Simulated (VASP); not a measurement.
Crystal: CeAs.

```
Ce As
1.0
     0.00000    3.03042    3.03042
     3.03042    0.00000    3.03042
     3.03042    3.03042    0.00000
Ce As
1 1
Cartesian
  0.0000 0.0000 0.0000
  3.0304 3.0304 3.0304
```

| Item | Value |
| --- | --- |
| Program | VASP 6.6.1 |
| Task | relaxation of cell and atoms |
| Functional | PBE |
| Potentials or basis | VASP PAW PBE potentials, release 64 (Ce, As) |
| Cutoff | 600 eV |
| k mesh | 5 × 5 × 5 |
| Occupations | fermi-dirac, width 0.1 eV |
| Spin | no spin polarisation |

At the start: pressure -2.6 GPa; volume 27.83 Å³/atom.

Question: Where does the relaxation end?

Answer: Over 3 steps the energy falls by 9.4 meV/atom and the volume is 26.70 Å³/atom (-4.1 %); space group Fm-3m (No. 225, to 0.05 Å).

The path:
```tsv
step	energy change (eV)	largest force (eV/Å)	pressure (GPa)	volume (Å³)
1	0.0000	0.0000	-2.56	55.66
2	-0.0124	0.0000	1.69	52.16
3	-0.0187	0.0000	0.02	53.40
```

Final structure:
```yaml
crystal:
  lattice:
    - [-0.00002, 2.98864, 2.98895]
    - [2.98905, -0.00001, 2.98894]
    - [2.98895, 2.98852, 0.00009]
  atoms:
    - { symbol: Ce, position: [0.00000, 0.00000, 0.00000] }
    - { symbol: As, position: [0.50000, 0.50000, 0.50000] }
```

Caveat: without U or exact exchange the f levels are misplaced, which can close gaps and shift moments and volumes.

Run time: the PBE cell relaxation behind this (2 atoms in its input) needed 5.2 min of wall time on one MPI rank of AMD EPYC 7R43 (Zen 3). The command was `mpirun -np 1 vasp_std > vasp.out`. The host was shared with other jobs, which can slow a run.

A closer look at the VASP input:

The output of the VASP run above holds a warning:

```
Your highest band is occupied at some k-points! Unless you are
performing a calculation for an insulator or semiconductor, without
unoccupied bands, you have included TOO FEW BANDS!! Please increase
the parameter NBANDS in file INCAR to ensure that the highest band
is unoccupied at all k-points. It is always recommended to include
a few unoccupied bands to accelerate the convergence of
molecular-dynamics runs (even for insulators or semiconductors),
since the presence of unoccupied bands improves wavefunction
prediction and helps to suppress 'band-crossings'.
```

With 12 bands the highest one wasn't always empty. A run without an empty band can't tell whether further states should be occupied, and if they should, its results are off.

The run was repeated with this line in the INCAR, and nothing else changed:

```
NBANDS = 18
```

The warning no longer appears.

|  | first run | second run |
| --- | --- | --- |
| relaxed volume per atom (Å³) | 26.70 | 26.75 |

Here the values hardly move, which could only be known by checking.

Both runs used VASP 6.6.1, the later one in a build with local bug fixes. The second took 170 s on one core of an Intel Xeon 6975P-C, on a shared host.
